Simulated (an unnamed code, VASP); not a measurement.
## Cr: VASP beside the unnamed code

```
CELL_PARAMETERS angstrom
2.61278 0.00000 0.00000
-1.30639 2.26273 0.00000
0.00000 0.00000 8.22073
ATOMIC_POSITIONS crystal
Cr 0.33333 0.66667 0.37736
Cr 0.66667 0.33333 0.87736
Cr 0.66667 0.33333 0.62264
Cr 0.33333 0.66667 0.12264
```

Alike in both runs: task relaxation of cell and atoms; functional PBE; k mesh 21 × 21 × 6; occupations gaussian, width 0.1 eV; no spin polarisation.

|  | VASP | unnamed code |
| --- | --- | --- |
| version | VASP 6.6.1 | unnamed code |
| potentials or method | VASP PAW PBE potentials, release 64 (Cr_pv) | scalar-relativistic, plane waves, PAW |
| plane-wave cutoff (eV) | 600 | 420 |
| valence electrons in the cell | 48 | 56 |

```tsv
	VASP	unnamed code	unnamed code less VASP
gap on the k mesh at the Fermi level, each at its own relaxed structure (eV)	none	none	-
relaxed volume (Å³/atom)	12.14	12.15	+0.013
relaxed length of the cell vector where the two differ most in proportion (Å)	8.233	8.171	-0.0623
```

A gap of «none» marks a metal or a gap that the smearing closes. VASP's potentials hold 48 valence electrons a cell and the unnamed code's 56, so a difference there can come from the potentials and not from the codes.

Noted on VASP's run: too few bands were computed for a metal, which may touch its energy and stress.

Follow-up:

There is a warning in the output of the VASP run above:

```
Your highest band is occupied at some k-points! Unless you are
performing a calculation for an insulator or semiconductor, without
unoccupied bands, you have included TOO FEW BANDS!! Please increase
the parameter NBANDS in file INCAR to ensure that the highest band
is unoccupied at all k-points. It is always recommended to include
a few unoccupied bands to accelerate the convergence of
molecular-dynamics runs (even for insulators or semiconductors),
since the presence of unoccupied bands improves wavefunction
prediction and helps to suppress 'band-crossings'.
```

With 28 bands the highest one wasn't always empty. A run without an empty band can't tell whether further states should be occupied, and if they should, its results are off.

The run was repeated with this line in the INCAR, and nothing else changed:

```
NBANDS = 40
```

The warning no longer appears.

|  | first run | second run |
| --- | --- | --- |
| relaxed volume per atom (Å³) | 12.14 | 12.14 |
| relaxed length of the third cell vector (Å) | 8.233 | 8.233 |

Here the values hardly move, which could only be known by checking.

Both runs used VASP 6.6.1, the later one in a build with local bug fixes.
